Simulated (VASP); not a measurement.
# BiTeBr: how numerical settings change the zone-centre modes, part 2 of 3

Aim: test the modes of BiTeBr against the numerical settings. The starting structure is a computed structure from the Materials Project.

VASP 6.6.1.

**2. Reference modes (continued)**

Level of this step: LDA; plane waves and PAW (Bi_d, Te, Br) (VASP).

OUTCAR, selected parts (step 2):

```text
ion  position               nearest neighbor table
   1  0.000  0.000  0.006-   2 3.00   2 3.00   2 3.00   3 3.07   3 3.07   3 3.07
   2  0.333  0.667  0.281-   1 3.00   1 3.00   1 3.00
   3  0.667  0.333  0.713-   1 3.07   1 3.07   1 3.07

  LATTYP: Found a hexagonal cell.
 ALAT       =     4.2308418569
 C/A-ratio  =     1.4939530907

 Subroutine GETGRP returns: Found  6 space group operations
 (whereof  6 operations were pure point group operations)

The static configuration has the point symmetry C_3v.

 Found     50 irreducible k-points:

   k-points           NKPTS =     50   k-points in BZ     NKDIM =     50   number of bands    NBANDS=     20

   dimension x,y,z NGX =    30 NGY =   30 NGZ =   48
   dimension x,y,z NGXF=    60 NGYF=   60 NGZF=   96

   ENCUT  =  450.0 eV  33.07 Ry    5.75 a.u.   7.32  7.32 10.93*2*pi/ulx,y,z

   NELECT =      28.0000    total number of electrons

 k-points in reciprocal lattice and weights: Automatic mesh
   0.00000000  0.00000000  0.00000000       0.003
   0.12500000  0.00000000  0.00000000       0.016
   0.25000000  0.00000000  0.00000000       0.016
   0.37500000  0.00000000  0.00000000       0.016
   0.50000000  0.00000000  0.00000000       0.008
   0.12500000  0.12500000  0.00000000       0.016
   0.25000000  0.12500000  0.00000000       0.031
   0.37500000  0.12500000  0.00000000       0.031
   0.25000000  0.25000000  0.00000000       0.016
[...]
0.25000000  0.25000000  0.50000000       0.016
   0.37500000  0.25000000  0.50000000       0.016

 average (electrostatic) potential at core
       1-106.6022       2 -90.3434       3 -66.9789

  Total        0.0043846      0.0043846      0.0067767     -0.0000000      0.0000000      0.0000000
  in kB        0.0716951      0.0716951      0.1108112     -0.0000000      0.0000000      0.0000000
  external PRESSURE =       0.0847338 kB  Pullay stress =       0.0000000 kB

  energy-cutoff  :      450.00
  volume of cell :       97.98
      direct lattice vectors                 reciprocal lattice vectors
     4.230841857  0.000000000  0.000000000     0.236359579  0.136462267  0.000000000
    -2.115420928  3.664016527  0.000000000     0.000000000  0.272924533  0.000000000
     0.000000000  0.000000000  6.320679268     0.000000000  0.000000000  0.158210844

 POSITION                                       TOTAL-FORCE (eV/Angst)
 -----------------------------------------------------------------------------------
      0.00000      0.00000      0.03959         0.000000     -0.000000     -0.000515
     -0.00000      2.44268      1.77565        -0.000000     -0.000000      0.001455
      2.11542      1.22134      4.50544         0.000000      0.000000     -0.000940
 -----------------------------------------------------------------------------------
    total drift:                                0.000000      0.000000      0.000423

 MACROSCOPIC STATIC DIELECTRIC TENSOR (including local field effects in DFT)
 ------------------------------------------------------
          13.862919    -0.000000     0.000000
          -0.000000    13.862919    -0.000000
           0.000000    -0.000000     9.120548
 ------------------------------------------------------

 PIEZOELECTRIC TENSOR (including local field effects)  for field in x, y, z        (C/m^2)
          XX          YY          ZZ          XY          YZ          ZX
  --------------------------------------------------------------------------------
  x     0.00000    -0.00000     0.00000    -0.04766    -0.00000     0.14111
  y    -0.04766     0.04766    -0.00000    -0.00000     0.14111    -0.00000
  z     0.02887     0.02887     0.08319    -0.00000    -0.00000    -0.00000

 BORN EFFECTIVE CHARGES (including local field effects) (in |e|, cummulative output)
 ---------------------------------------------------------------------------------
 ion    1
    1     5.05201    -0.00000    -0.00000
    2    -0.00000     5.05201     0.00000
    3     0.00000     0.00000     1.86452
 ion    2
    1    -2.04370     0.00000     0.00000
    2     0.00000    -2.04370     0.00000
    3    -0.00000     0.00000     0.25315
 ion    3
    1    -3.00831     0.00000     0.00000
    2     0.00000    -3.00831    -0.00000
    3     0.00000     0.00000    -2.11767

 Eigenvectors and eigenvalues of the dynamical matrix
 ----------------------------------------------------

   1 f  =    4.834338 THz    30.375044 2PiTHz  161.256173 cm-1    19.993208 meV
             X         Y         Z           dx          dy          dz
      0.000000  0.000000  0.039588     0.000000    0.000000   -0.660956
     -0.000000  2.442678  1.775655    -0.000000   -0.000000    0.737543
      2.115421  1.221339  4.505436     0.000000    0.000000    0.138446

   2 f  =    3.513184 THz    22.073985 2PiTHz  117.187199 cm-1    14.529354 meV
             X         Y         Z           dx          dy          dz
      0.000000  0.000000  0.039588     0.217293   -0.384258   -0.000000
     -0.000000  2.442678  1.775655    -0.409943    0.724935    0.000000
      2.115421  1.221339  4.505436     0.164399   -0.290720    0.000000

   3 f  =    3.513184 THz    22.073985 2PiTHz  117.187199 cm-1    14.529354 meV
             X         Y         Z           dx          dy          dz
      0.000000  0.000000  0.039588     0.384258    0.217293    0.000000
     -0.000000  2.442678  1.775655    -0.724935   -0.409943    0.000000
      2.115421  1.221339  4.505436     0.290720    0.164399   -0.000000

   4 f  =    3.320293 THz    20.862017 2PiTHz  110.753060 cm-1    13.731623 meV
             X         Y         Z           dx          dy          dz
      0.000000  0.000000  0.039588    -0.000000   -0.000000    0.245938
     -0.000000  2.442678  1.775655     0.000000    0.000000    0.387200
      2.115421  1.221339  4.505436     0.000000    0.000000   -0.888589

   5 f  =    2.327555 THz    14.624459 2PiTHz   77.638874 cm-1     9.625989 meV
             X         Y         Z           dx          dy          dz
      0.000000  0.000000  0.039588     0.267900   -0.473751    0.000000
     -0.000000  2.442678  1.775655    -0.023336    0.041268   -0.000000
      2.115421  1.221339  4.505436    -0.412287    0.729083    0.000000

   6 f  =    2.327555 THz    14.624459 2PiTHz   77.638874 cm-1     9.625989 meV
             X         Y         Z           dx          dy          dz
      0.000000  0.000000  0.039588     0.473751    0.267900   -0.000000
     -0.000000  2.442678  1.775655    -0.041268   -0.023336   -0.000000
      2.115421  1.221339  4.505436    -0.729083   -0.412287   -0.000000

   7 f/i=    0.004007 THz     0.025176 2PiTHz    0.133658 cm-1     0.016571 meV
             X         Y         Z           dx          dy          dz
      0.000000  0.000000  0.039588     0.000000    0.000000    0.708979
     -0.000000  2.442678  1.775655     0.000000    0.000000    0.553269
      2.115421  1.221339  4.505436     0.000000    0.000000    0.437312

   8 f/i=    0.018985 THz     0.119288 2PiTHz    0.633282 cm-1     0.078517 meV
             X         Y         Z           dx          dy          dz
      0.000000  0.000000  0.039588    -0.573195   -0.424696    0.000000
     -0.000000  2.442678  1.775655    -0.443133   -0.328330    0.000000
      2.115421  1.221339  4.505436    -0.347374   -0.257379    0.000000

   9 f/i=    0.018985 THz     0.119288 2PiTHz    0.633282 cm-1     0.078517 meV
             X         Y         Z           dx          dy          dz
      0.000000  0.000000  0.039588    -0.424696    0.573195   -0.000000
     -0.000000  2.442678  1.775655    -0.328330    0.443133   -0.000000
      2.115421  1.221339  4.505436    -0.257379    0.347374   -0.000000

 MACROSCOPIC STATIC DIELECTRIC TENSOR IONIC CONTRIBUTION
 ------------------------------------------------------
          20.736606    -0.000000    -0.000000
          -0.000000    20.736606    -0.000000
          -0.000000    -0.000000     2.778386
 ------------------------------------------------------

 ELASTIC MODULI CONTR FROM IONIC RELAXATION (kBar)
 Direction    XX          YY          ZZ          XY          YZ          ZX
 --------------------------------------------------------------------------------
 XX        -248.1307    -75.5493   -252.7408      0.0000    165.3767     -0.0000
 YY         -75.5493   -248.1307   -252.7408      0.0000   -165.3767      0.0000
 ZZ        -252.7408   -252.7408   -395.3248      0.0000     -0.0000      0.0000
 XY           0.0000      0.0000      0.0000    -86.2907      0.0000    164.1803
 YZ         165.3767   -165.3767     -0.0000      0.0000   -320.3715      0.0000
 ZX          -0.0000      0.0000      0.0000    164.1803      0.0000   -317.2803
 --------------------------------------------------------------------------------

 PIEZOELECTRIC TENSOR IONIC CONTR  for field in x, y, z        (C/m^2)
          XX          YY          ZZ          XY          YZ          ZX
  --------------------------------------------------------------------------------
  x    -0.00000     0.00000     0.00000     0.18612     0.00000    -0.05736
  y     0.18612    -0.18612    -0.00000     0.00000    -0.10866     0.00000
  z    -0.41529    -0.41529    -0.61898     0.00000     0.00000     0.00000
```

Energies printed during the response cycles are not total energies of the cell.

Reference: the zone-centre modes are A1 (2) 161.3, E (2) 117.2, A1 (1) 110.8, E (1) 77.6 cm⁻¹.

**3. Modes with a 5×5×3 mesh**

Against step 2 the input has a 5×5×3 mesh.

Contents of INCAR:

```
SYSTEM = BiTeBr
PREC = Accurate
ENCUT = 450
EDIFF = 1E-08
NELM = 100
ISMEAR = 0
SIGMA = 0.03
LREAL = .FALSE.
ALGO = Normal
GGA = CA
NBANDS = 20
LORBIT = 11
LWAVE = .FALSE.
LCHARG = .FALSE.
KPAR = 4
IBRION = 8
LEPSILON = .TRUE.
LPEAD = .TRUE.
ISIF = 2
```

Contents of POSCAR:

```
BiTeBr
1.0
    4.2308418569      0.0000000000      0.0000000000
   -2.1154209285      3.6640165275      0.0000000000
    0.0000000000      0.0000000000      6.3206792684
Bi Te Br
1 1 1
Direct
    0.0000000000      0.0000000000      0.0062632469
    0.3333333333      0.6666666667      0.2809278564
    0.6666666667      0.3333333333      0.7128088967
```

Contents of KPOINTS:

```
Automatic mesh
0
Gamma
5 5 3
0 0 0
```

PAW data sets: Bi_d, Te and Br (LDA family, release 64).

Launch:

```
mpirun -np 4 vasp_std
```

What it wrote:

```text
[... set-up lines as in an earlier step ...]
 entering main loop
       N       E                     dE             d eps       ncg     rms          rms(c)
DAV:   1     0.221428701131E+03    0.22143E+03   -0.11995E+04   480   0.120E+03
DAV:   2     0.886227167423E+01   -0.21257E+03   -0.20516E+03   552   0.308E+02
DAV:   3    -0.114828819876E+02   -0.20345E+02   -0.20046E+02   600   0.105E+02
DAV:   4    -0.121044350150E+02   -0.62155E+00   -0.62040E+00   556   0.206E+01
[...]
DAV:  12    -0.118545043106E+02    0.74608E-06   -0.34842E-06   648   0.118E-02    0.839E-03
DAV:  13    -0.118545042058E+02    0.10485E-06   -0.11811E-06   552   0.662E-03    0.154E-03
DAV:  14    -0.118545042051E+02    0.71441E-09   -0.69459E-08   568   0.173E-03
   1 F= -.11854504E+02 E0= -.11854504E+02  d E =-.112538E-17
 Linear response reoptimize wavefunctions to high precision
DAV:   1    -0.118545042073E+02   -0.22401E-08   -0.53632E-09   528   0.420E-04
DAV:   2    -0.118545042073E+02   -0.18190E-10   -0.19409E-10   348   0.118E-04
 Linear response to external field (no local field effect), progress :
[...]
RMM:  12    -0.139392906270E+00    0.52666E-08    0.51504E-08  3142   0.638E-05    0.982E-07
 first order change of Fermi-energy  -0.88706E-03
 force on displaced ion       3 direction 1 :  -1.711  -0.001  -0.001
 Born effective charge ion    3 direction 1 :  -3.077  -0.028   0.000
 Linear response progress:
  Degree of freedom:   6/  6
       N       E                     dE             d eps       ncg     rms          rms(c)
RMM:   1    -0.156253300759E+00   -0.15625E+00    0.11884E-01  1051   0.161E+00
RMM:   2    -0.155341739153E+00    0.91156E-03   -0.14871E-03   848   0.290E-01    0.847E-02
RMM:   3    -0.155521387677E+00   -0.17965E-03   -0.30254E-04   923   0.101E-01    0.543E-02
RMM:   4    -0.155641555826E+00   -0.12017E-03   -0.59933E-05   879   0.432E-02    0.288E-02
[...]
RMM:  11    -0.155692210534E+00    0.17191E-07   -0.54508E-09   976   0.732E-05    0.735E-06
RMM:  12    -0.155692195364E+00    0.15170E-07    0.52952E-08  1002   0.442E-05    0.335E-06
RMM:  13    -0.155692203343E+00   -0.79787E-08    0.46792E-08   999   0.316E-05    0.184E-06
 first order change of Fermi-energy  -0.19586E+00
 force on displaced ion       3 direction 3 :   0.000  -0.000  -3.060
 Born effective charge ion    3 direction 3 :  -0.000   0.000  -2.067
 Born effective charges drift removed
 Linear response finished
```

Elapsed: 5.8 min, on 4 MPI ranks of AMD EPYC 7R43, shared host; peak memory 1.5 GiB.

OUTCAR, selected parts (step 3):

```text
  Total        0.0381002      0.0381002     -0.0506271     -0.0000000     -0.0000000      0.0000000
  in kB        0.6230027      0.6230027     -0.8278381     -0.0000000     -0.0000000      0.0000000
  external PRESSURE =       0.1393891 kB  Pullay stress =       0.0000000 kB

 POSITION                                       TOTAL-FORCE (eV/Angst)
 -----------------------------------------------------------------------------------
      0.00000      0.00000      0.03959         0.000000      0.000000      0.041430
     -0.00000      2.44268      1.77565         0.000000     -0.000000     -0.008831
      2.11542      1.22134      4.50544        -0.000000      0.000000     -0.032599
 -----------------------------------------------------------------------------------
    total drift:                                0.000000      0.000000      0.000453

 MACROSCOPIC STATIC DIELECTRIC TENSOR (including local field effects in DFT)
 ------------------------------------------------------
          14.409295    -0.000000     0.000000
          -0.000000    14.409295    -0.000000
           0.000000     0.000000     9.315425
 ------------------------------------------------------

 MACROSCOPIC STATIC DIELECTRIC TENSOR IONIC CONTRIBUTION
 ------------------------------------------------------
          21.393240    -0.000000     0.000000
          -0.000000    21.393240     0.000000
           0.000000     0.000000     2.572978
 ------------------------------------------------------

[... 1 part as in an earlier step ...]

[... 1 further part left out ...]
```

With a 5×5×3 mesh the modes are A1 (2) 159.9, E (2) 117.7, A1 (1) 112.1, E (1) 77.9 cm⁻¹; the largest shift is -1.4 cm⁻¹, in A1 (2), from the reference.

**4. Modes with a cutoff of 240 eV**

Against step 2 the input has ENCUT = 240.

INCAR: that of step 3 with these lines changed.

```diff
@@ -2,3 +2,3 @@
 PREC = Accurate
-ENCUT = 450
+ENCUT = 240
 EDIFF = 1E-08
```

POSCAR is that of step 3.

Contents of KPOINTS:

```
Automatic mesh
0
Gamma
8 8 6
0 0 0
```

Launch:

```
mpirun -np 4 vasp_std
```

What it wrote:

```text
[... set-up lines as in an earlier step ...]
 entering main loop
       N       E                     dE             d eps       ncg     rms          rms(c)
DAV:   1     0.159740043204E+03    0.15974E+03   -0.88317E+03  2136   0.736E+02
DAV:   2    -0.260824086060E+00   -0.16000E+03   -0.15514E+03  2384   0.243E+02
DAV:   3    -0.118934969639E+02   -0.11633E+02   -0.11537E+02  2392   0.756E+01
DAV:   4    -0.121165389932E+02   -0.22304E+00   -0.22293E+00  2344   0.121E+01
[...]
DAV:  12    -0.118502468627E+02    0.82654E-06   -0.35420E-06  2364   0.108E-02    0.793E-03
DAV:  13    -0.118502467953E+02    0.67432E-07   -0.11310E-06  2336   0.648E-03    0.139E-03
DAV:  14    -0.118502468028E+02   -0.75524E-08   -0.64275E-08  2336   0.160E-03
   1 F= -.11850247E+02 E0= -.11850247E+02  d E =-.127241E-17
 Linear response reoptimize wavefunctions to high precision
DAV:   1    -0.118502468066E+02   -0.38126E-08   -0.57362E-09  2172   0.415E-04
DAV:   2    -0.118502468066E+02   -0.13642E-11   -0.17508E-10  1392   0.104E-04
 Linear response to external field (no local field effect), progress :
[...]
RMM:  12    -0.138228846390E+00    0.11497E-08   -0.17799E-08 15806   0.404E-05    0.127E-06
 first order change of Fermi-energy   0.39879E-04
 force on displaced ion       3 direction 1 :  -1.655  -0.000  -0.000
 Born effective charge ion    3 direction 1 :  -3.010  -0.004  -0.000
 Linear response progress:
  Degree of freedom:   6/  6
       N       E                     dE             d eps       ncg     rms          rms(c)
RMM:   1    -0.155388441126E+00   -0.15539E+00    0.11787E-01  4353   0.160E+00
RMM:   2    -0.154370989721E+00    0.10175E-02   -0.28493E-03  3443   0.290E-01    0.874E-02
RMM:   3    -0.154483063112E+00   -0.11207E-03   -0.29784E-04  3789   0.920E-02    0.547E-02
RMM:   4    -0.154584507129E+00   -0.10144E-03   -0.45280E-05  3597   0.355E-02    0.303E-02
[...]
RMM:  11    -0.154632733765E+00    0.10678E-07   -0.50246E-09  3729   0.880E-05    0.608E-06
RMM:  12    -0.154632750111E+00   -0.16347E-07   -0.33494E-08  4218   0.427E-05    0.377E-06
RMM:  13    -0.154632745762E+00    0.43496E-08    0.44464E-08  3907   0.288E-05    0.863E-07
 first order change of Fermi-energy  -0.51240E+00
 force on displaced ion       3 direction 3 :  -0.000   0.000  -3.008
 Born effective charge ion    3 direction 3 :  -0.000  -0.000  -2.118
 Born effective charges drift removed
 Linear response finished
```

Wall time 6.7 min (4 MPI ranks); peak memory 1.8 GiB; 26 min of CPU time.

Parts of OUTCAR (step 4):

```text
  Total       -0.3517067     -0.3517067     -0.3448456      0.0000000      0.0000000      0.0000000
  in kB       -5.7509984     -5.7509984     -5.6388082      0.0000000      0.0000000      0.0000000
  external PRESSURE =      -5.7136017 kB  Pullay stress =       0.0000000 kB

 POSITION                                       TOTAL-FORCE (eV/Angst)
 -----------------------------------------------------------------------------------
      0.00000      0.00000      0.03959         0.000000     -0.000000     -0.000792
     -0.00000      2.44268      1.77565        -0.000000      0.000000      0.004517
      2.11542      1.22134      4.50544        -0.000000      0.000000     -0.003725
 -----------------------------------------------------------------------------------
    total drift:                                0.000000      0.000000      0.001127

 MACROSCOPIC STATIC DIELECTRIC TENSOR (including local field effects in DFT)
 ------------------------------------------------------
          13.870275    -0.000000     0.000000
          -0.000000    13.870275    -0.000000
           0.000000     0.000000     9.126179
 ------------------------------------------------------

 MACROSCOPIC STATIC DIELECTRIC TENSOR IONIC CONTRIBUTION
 ------------------------------------------------------
          20.222865    -0.000000     0.000000
          -0.000000    20.222865     0.000000
           0.000000     0.000000     2.758851
 ------------------------------------------------------

[... 1 part as in an earlier step ...]

[... 1 further part left out ...]
```

With a cutoff of 240 eV the modes are A1 (2) 161.6, E (2) 117.5, A1 (1) 111.1, E (1) 77.7 cm⁻¹; the largest shift is +0.3 cm⁻¹, in A1 (2), from the reference.

**Rerun: too coarse a k mesh for the dielectric tensor**

The dielectric tensor of the phonon run in step 3 comes from a 5×5×3 mesh. It converges far more slowly with the k mesh than the energy does, because the transitions with the least energy weigh most and often lie in a small part of the zone. VASP doesn't warn of that, so only denser meshes can show it.

The rerun has a denser mesh (without the modes, to save time). Changes to INCAR:

```diff
-IBRION = 8
```

KPOINTS:

```
Automatic mesh
0
Gamma
10 10 6
0 0 0
```

The runs side by side:

| run | k mesh | ε∞ xx | ε∞ zz | wall time |
| --- | --- | --- | --- | --- |
| first run | 5×5×3 | 14.409 | 9.315 | 5.8 min |
| the same again | 5×5×3 | 14.409 | 9.315 | 82 s |
| test | 8×8×5 | 13.914 | 9.099 | 84 s |
| rerun | 10×10×6 | 13.842 | 9.051 | 2.4 min |

The last two rows agree within 0.072 in ε∞, so these results are converged in this setting to about that. The first run was on 4 MPI ranks of AMD EPYC 7R43 (Zen 3), shared host. The new runs used another build of VASP 6.6.1, on 16 MPI ranks of AMD EPYC (Zen 3) in a virtual machine, shared host.

The same test was made on these other runs of the study:

| run | quantity | first | rerun | wall time, on various hosts |
| --- | --- | --- | --- | --- |
| LDA phonon run, 8×8×6 mesh, ENCUT 450 eV, rerun on 16×16×12 | ε∞ zz | 9.121 | 9.039 | 16 min (4 ranks) → 12 min (16 ranks) |
|  | Born charge zz of the first Bi (e) | 1.865 | 1.890 |  |
| LDA phonon run, 8×8×6 mesh, ENCUT 240 eV (step 4), rerun on 16×16×12 | ε∞ zz | 9.126 | 9.044 | 6.7 min (4 ranks) → 3.9 min (16 ranks) |
|  | Born charge zz of the first Bi (e) | 1.865 | 1.890 |  |

ε∞ xx goes from 14.409 to 13.842 (-3.9 %) and ε∞ zz goes from 9.315 to 9.051 (-2.8 %). The new values replace the first ones. Whatever else rests on the first run is still printed as it gave it, and may be off too.

[end of part 2 of 3]

[Lines on the potential files, build, host, timing and source positions are cut from VASP's logs without a mark.]

[Logs are printed without paths, hosts, clocks, repeated set-up lines and the standing remarks that a program may print on its own settings, such as how far it seeks lower states.]

[Hosts, paths, dates, database ids (printed as entryN), source tags and the programs' standing remarks are cut or masked in the printed files.]
